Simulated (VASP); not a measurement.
# I (P6/mmm) in VASP: relaxation of cell and atoms with LDA

Aim: the relaxation of cell and atoms of I with LDA.

All numbers are computed with VASP 6.6.1; they aren't measurements. Logs are shortened: lines on timing, memory, paths and dates and some standing lists are left out, and cuts for length are marked.

### Step 1. The cell of the first run

The structure is hexagonal, space group P6/mmm (No. 191). Conventional cell: a = 4.234 Å, b = 4.234 Å, c = 2.478 Å, α = 90.00°, β = 90.00°, γ = 120.00°. Within 3.3 Å of I (site symmetry 6/mmm) lie 14 I at 2.48 to 2.74 Å. Within 3.2 Å of I (site symmetry -6m2) lie 11 I at 2.44 to 2.74 Å.

### Step 2. Relaxation of cell and atoms, LDA, target pressure 290 GPa, at which the enthalpy is minimised

Input file INCAR:

```
SYSTEM = I
  PREC = Accurate
  ENCUT = 600
  EDIFF = 1E-6
  ISMEAR = -1
  SIGMA = 0.05
  LREAL = .FALSE.
  LASPH = .TRUE.
  NELM = 60
  ALGO = Normal
  ISIF = 3
  LWAVE = .FALSE.
  LCHARG = .FALSE.
  IBRION = 2
  NSW = 32
  EDIFFG = -0.005
  PSTRESS = 2900.0
```

Input file KPOINTS:

```
regular mesh
0
G
  9 9 12
  0 0 0
```

Input file POSCAR:

```
I
1.0
    4.2344876389      0.0000000000      0.0000000000
   -2.1172438194      3.6671738673      0.0000000000
    0.0000000000      0.0000000000      2.4781436714
I
3
Direct
    0.0000000000      0.0000000000      0.0000000000
    0.3333333333      0.6666666667      0.5000000000
    0.6666666667      0.3333333333      0.5000000000
```

Potentials or basis: VASP PAW LDA potentials, release 64 (I).

The run is started by

```
> cat potpaw_LDA.64/I/POTCAR > POTCAR
> mpirun -np 1 vasp_std > vasp.out
```

OUTCAR:

```text
SYSTEM = I
   PREC = Accurate
   ENCUT = 600
   EDIFF = 1E-6
   ISMEAR = -1
   LREAL = .FALSE.
   LASPH = .TRUE.
   NELM = 60
   ISIF = 3
   IBRION = 2
   NSW = 32
   EDIFFG = -0.005
   PSTRESS = 2900.0

 ion  position               nearest neighbor table
   1  0.000  0.000  0.000-   2 2.74   3 2.74   2 2.74   3 2.74   2 2.74   2 2.74   3 2.74   3 2.74
                             3 2.74   3 2.74   2 2.74   2 2.74
   2  0.333  0.667  0.500-   3 2.44   3 2.44   3 2.44   1 2.74   1 2.74   1 2.74   1 2.74   1 2.74
                             1 2.74   3 3.48   3 3.48   3 3.48   3 3.48   3 3.48   3 3.48
   3  0.667  0.333  0.500-   2 2.44   2 2.44   2 2.44   1 2.74   1 2.74   1 2.74   1 2.74   1 2.74
                             1 2.74   2 3.48   2 3.48   2 3.48   2 3.48   2 3.48   2 3.48

  LATTYP: Found a hexagonal cell.
 ALAT       =     4.2344876389
 C/A-ratio  =     0.5852286942

  Lattice vectors:

 A1 = (   4.2344876389,   0.0000000000,   0.0000000000)
 A2 = (  -2.1172438194,   3.6671738673,   0.0000000000)
 A3 = (   0.0000000000,   0.0000000000,   2.4781436714)

Analysis of symmetry for initial positions (statically):
=====================================================================
 Subroutine PRICEL returns:
 Original cell was already a primitive cell.

 Routine SETGRP: Setting up the symmetry group for a
 hexagonal supercell.

 Subroutine GETGRP returns: Found 24 space group operations
 (whereof 24 operations were pure point group operations)
 out of a pool of 24 trial point group operations.

The static configuration has the point symmetry D_6h.

Analysis of symmetry for dynamics (positions and initial velocities):
=====================================================================
 Subroutine PRICEL returns:
 Original cell was already a primitive cell.

 Routine SETGRP: Setting up the symmetry group for a
 hexagonal supercell.

 Subroutine GETGRP returns: Found 24 space group operations
 (whereof 24 operations were pure point group operations)
 out of a pool of 24 trial point group operations.

The dynamic configuration has the point symmetry D_6h.

 Subroutine INISYM returns: Found 24 space group operations
 (whereof 24 operations are pure point group operations),
 and found     1 'primitive' translations

----------------------------------------------------------------------------------------

                                     Primitive cell

  volume of cell :      38.4821

[... 108 lines left out ...]
   IMIX   =      4    mixing-type and parameters
     AMIX     =   0.40;   BMIX     =  1.00
     AMIX_MAG =   1.60;   BMIX_MAG =  1.00
  volume/ion in A,a.u.               =      12.83        86.56
  Fermi-wavevector in a.u.,A,eV,Ry     =   1.337812  2.528097 24.350892  1.789740
  Thomas-Fermi vector in A             =   2.466331
   LORBIT       =      0    0 simple, 1 ext, 2 COOP (PROOUT), +10 PAW based schemes
   GGA     = CA    functional components
   LHFCALC =     F    Hartree Fock is set to
   AEXX    =    0.0000 exact exchange contribution
   IVDW    =     0    specifies the selected vdW correction
   LEPSILON=     F    determine dielectric tensor
   LRPA    =     F    only Hartree local field effects (RPA)
 conjugate gradient relaxation of ions
 non-spin polarized calculation
  energy-cutoff  :      600.00
  volume of cell :       38.48
 maximum number of plane-waves:      1324
 NGX is ok and might be reduce to    36
   NGX = 17   NGY = 17   NGZ =  9

--------------------------------------- Ionic step        1  -------------------------------------------

 number of electron      20.9999996 magnetization

 Free energy of the ion-electron system (eV)
  ---------------------------------------------------
  ext. energy  EPLUGINS =         0.00000000
  ---------------------------------------------------
  free energy    TOTEN  =        17.52509526 eV

  energy without entropy =       17.53828210  energy(sigma->0) =       17.53168868

------------------------ aborting loop because EDIFF is reached ----------------------------------------

  FORCE on cell =-STRESS in cart. coord.  units (eV):
  Direction    XX          YY          ZZ          XY          YZ          ZX
  --------------------------------------------------------------------------------------
  -------------------------------------------------------------------------------------
  Total       69.8896734     69.8896734     69.8709811      0.0000000      0.0000000      0.0000000
  in kB     2909.8107358   2909.8107358   2909.0324912      0.0000000      0.0000000      0.0000000
  external PRESSURE =       9.5513209 kB  Pullay stress =    2900.0000000 kB
[... 65 lines left out ...]
--------------------------------------- Ionic step        3  -------------------------------------------

 number of electron      20.9999996 magnetization

 Free energy of the ion-electron system (eV)
  ---------------------------------------------------
  ext. energy  EPLUGINS =         0.00000000
  ---------------------------------------------------
  free energy    TOTEN  =        17.45652083 eV

  energy without entropy =       17.46967242  energy(sigma->0) =       17.46309663

 E-fermi :  24.6221     XC(G=0): -14.1376

 val. band max:       24.6174290052   @ k =   0.3333   0.0000   0.3333
 cond. band min:      24.6384091061   @ k =   0.3333   0.2222   0.0000
 fundamental gap:      0.0209801009
 Fermi energy:        24.6220949389

 k-point     1 :       0.0000    0.0000    0.0000
  band No.  band energies     occupation
      1      -1.2645      2.00000
      2       8.9292      2.00000
      3       9.0122      2.00000
      4      11.9072      2.00000
      5      11.9072      2.00000
      6      12.3589      2.00000
      7      12.3589      2.00000
      8      22.8022      2.00000
      9      28.2373      0.00000
     10      30.5541      0.00000
     11      30.5541      0.00000
     12      32.3144      0.00000
     13      32.4713      0.00000
     14      33.1276      0.00000
[... 377 lines left out ...]
      1       2.8457      2.00000
      2       2.8457      2.00000
      3       3.1674      2.00000
      4      14.9102      2.00000
      5      15.3966      2.00000
      6      15.3966      2.00000
      7      23.6466      2.00000
      8      23.6466      2.00000
      9      24.7876      0.07046
     10      24.9142      0.00579
     11      25.4745      0.00000
     12      25.4745      0.00000
     13      29.5352      0.00000
     14      29.5354      0.00000

 [... further k-points ...]

------------------------ aborting loop because EDIFF is reached ----------------------------------------

  FORCE on cell =-STRESS in cart. coord.  units (eV):
  Direction    XX          YY          ZZ          XY          YZ          ZX
  --------------------------------------------------------------------------------------
  -------------------------------------------------------------------------------------
  Total       69.7249431     69.7249431     69.7110462      0.0000000      0.0000000      0.0000000
  in kB     2900.1018083   2900.1018083   2899.5237898      0.0000000      0.0000000      0.0000000
  external PRESSURE =      -0.0908645 kB  Pullay stress =    2900.0000000 kB
[... 22 lines left out ...]
  energy  without entropy=       17.4696724247  energy(sigma->0) =       17.46309663

  enthalpy is  TOTEN    =        87.1790162161 eV   P V=       69.7224953864

 reached required accuracy - stopping structural energy minimisation
```

OSZICAR:

```text
N       E                     dE             d eps       ncg     rms          rms(c)
DAV:   1     0.148122565773E+03    0.14812E+03   -0.10539E+04  2352   0.149E+03
DAV:   2     0.235297442050E+02   -0.12459E+03   -0.12095E+03  3228   0.245E+02
DAV:   3     0.172136520087E+02   -0.63161E+01   -0.61629E+01  2998   0.560E+01
[... 20 lines left out ...]
DAV:   2     0.174552111471E+02    0.25505E-02   -0.35309E-03  2706   0.457E-01    0.387E-01
DAV:   3     0.174563453765E+02    0.11342E-02   -0.10721E-03  2634   0.193E-01    0.316E-01
DAV:   4     0.174565005631E+02    0.15519E-03   -0.16887E-04  2712   0.762E-02    0.320E-01
DAV:   5     0.174565207665E+02    0.20203E-04   -0.23835E-05  2634   0.279E-02    0.660E-03
DAV:   6     0.174565208297E+02    0.63209E-07   -0.67843E-07  1404   0.687E-03
   3 F= 0.87179016E+02 E0= 0.87185592E+02  d E =-.112026E-03
```

It took 32 s on 1 thread of Intel Xeon 6975P-C (Granite Rapids), shared host; peak memory 0.18 GiB.

What came out:

* Free energy: 17.4565 eV
* Relaxed volume: 12.84 Å³/atom
* Relaxed cell: a = 4.236 Å, b = 4.236 Å, c = 2.479 Å, α = 90.00°, β = 90.00°, γ = 120.00°
* Space group after relaxing (to 0.1 Å): P6/mmm (No. 191)
* Energy change on relaxing (the run minimises the enthalpy): -22.9 meV/atom
* Ionic steps: 3
* Pressure after relaxing: 290.0 GPa

The path:
```
step  energy change (eV)  largest force (eV/Å)  pressure (GPa)  volume (Å³)
   1              0.0000                0.0000          290.96        38.48
   2             -0.7619                0.0000          280.28        38.91
   3             -0.0686                0.0000          289.99        38.52
```

Final structure:
```
CELL_PARAMETERS angstrom
4.23591 0.00000 0.00000
-2.11796 3.66841 0.00000
0.00000 0.00000 2.47891
ATOMIC_POSITIONS crystal
I 0.00000 0.00000 0.00000
I 0.33333 0.66667 0.50000
I 0.66667 0.33333 0.50000
```

Caveat: the cell is relaxed towards a set pressure, so the run minimises the enthalpy, not the energy; the highest band isn't always empty, so the run may have too few bands; spin-orbit coupling is left out, which moves the levels of the heavy elements.

A closer look at the VASP input:

There is a warning in the output of the VASP run above:

```
Your highest band is occupied at some k-points! Unless you are
performing a calculation for an insulator or semiconductor, without
unoccupied bands, you have included TOO FEW BANDS!! Please increase
the parameter NBANDS in file INCAR to ensure that the highest band
is unoccupied at all k-points. It is always recommended to include
a few unoccupied bands to accelerate the convergence of
molecular-dynamics runs (even for insulators or semiconductors),
since the presence of unoccupied bands improves wavefunction
prediction and helps to suppress 'band-crossings'.
```

With 14 bands the highest one wasn't always empty. A run without an empty band can't tell whether further states should be occupied, and if they should, its results are off.

The run was repeated with this line in the INCAR, and nothing else changed:

```
NBANDS = 20
```

The warning no longer appears.

|  | first run | second run |
| --- | --- | --- |
| energy per atom, σ → 0 (eV) | 5.8210 | 5.8210 |
| relaxed volume per atom (Å³) | 12.84 | 12.84 |
| relaxed length of the first cell vector (Å) | 4.236 | 4.236 |
| relaxed length of the third cell vector (Å) | 2.479 | 2.479 |

Here the values hardly move, which could only be known by checking.

Both runs used VASP 6.6.1, the later one in a build with local bug fixes. The second took 38 s on one core of an Intel Xeon 6975P-C, on a shared host.
